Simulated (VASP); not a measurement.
The system is Al3Sb2P.

```xyz
6
Lattice="3.3403 0.0000 0.0000 0.0000 3.3403 0.0000 0.0000 0.0000 10.6701" Properties=species:S:1:pos:R:3 pbc="T T T"
Al    1.6701    1.6701    1.3480
Al    1.6701    1.6701    5.3351
Al    1.6701    1.6701    9.3221
Sb    0.0000    0.0000    3.4148
Sb    0.0000    0.0000    7.2553
P     0.0000    0.0000    0.0000
```

The cell was generated, and may not be a known phase.

```yaml
Program: VASP 6.6.1
Task: relaxation of cell and atoms
Functional: PBE
Potentials_or_basis: VASP PAW PBE potentials, release 64 (Al, Sb, P)
Cutoff: 600 eV
k_mesh: 12 × 12 × 4
Occupations: gaussian, width 0.1 eV
Spin: no spin polarisation
```

At the start: pressure 0.6 GPa; volume 19.84 Å³/atom.

Q: How do energy, volume and symmetry change on relaxing?

A: Over 13 steps the energy falls by 7.6 meV/atom and the volume is 20.17 Å³/atom (+1.6 %); space group P4/mmm (No. 123, to 0.1 Å) before and after.

The path:
```csv
step,energy change (eV),largest force (eV/Å),pressure (GPa),volume (Å³)
1,0.0000,0.1440,0.56,119.05
2,-0.0157,0.2166,-0.07,120.24
3,-0.0240,0.2895,-0.97,122.16
4,-0.0342,0.2325,-0.63,121.73
5,-0.0403,0.1442,-0.15,121.17
6,-0.0403,0.1357,-0.10,121.12
7,-0.0430,0.0848,-0.01,120.96
8,-0.0444,0.0694,0.11,120.73
9,-0.0449,0.0552,0.00,120.93
10,-0.0452,0.0157,-0.31,121.51
11,-0.0453,0.0297,-0.20,121.30
12,-0.0457,0.0186,-0.12,121.17
13,-0.0459,0.0045,-0.02,121.01
```

Final structure:
```
Al Sb P
1.0
     3.30171    0.00000    0.00000
     0.00000    3.30171    0.00000
     0.00000    0.00000   11.10024
Al Sb P
3 2 1
Direct
  0.50000 0.50000 0.12058
  0.50000 0.50000 0.50000
  0.50000 0.50000 0.87942
  0.00000 0.00000 0.31797
  0.00000 0.00000 0.68203
  0.00000 0.00000 0.00000
```

Caveat: the highest band isn't always empty, so the run may have too few bands.

The PBE cell relaxation behind this (6 atoms in its input) needed 14 min (wall time) on one MPI rank of Intel Xeon 6975P-C (Granite Rapids). Launch command: `mpirun -np 1 vasp_std > vasp.out`. The host was shared with other jobs, which can slow a run.

Refining the calculation:

The output of the VASP run above holds a warning:

```
Your highest band is occupied at some k-points! Unless you are
performing a calculation for an insulator or semiconductor, without
unoccupied bands, you have included TOO FEW BANDS!! Please increase
the parameter NBANDS in file INCAR to ensure that the highest band
is unoccupied at all k-points. It is always recommended to include
a few unoccupied bands to accelerate the convergence of
molecular-dynamics runs (even for insulators or semiconductors),
since the presence of unoccupied bands improves wavefunction
prediction and helps to suppress 'band-crossings'.
```

With 16 bands the highest one wasn't always empty. A run without an empty band can't tell whether further states should be occupied, and if they should, its results are off.

The run was repeated with this line in the INCAR, all else as before:

```
NBANDS = 23
```

The warning no longer appears.

|  | first run | second run |
| --- | --- | --- |
| relaxed volume per atom (Å³) | 20.17 | 20.16 |
| relaxed length of the first cell vector (Å) | 3.302 | 3.302 |
| relaxed length of the third cell vector (Å) | 11.100 | 11.098 |

Here the values hardly move, which could only be known by checking.

Both runs used VASP 6.6.1, the later one in a build with local bug fixes. The second took 15 min on one core of an Intel Xeon 6975P-C, on a shared host.
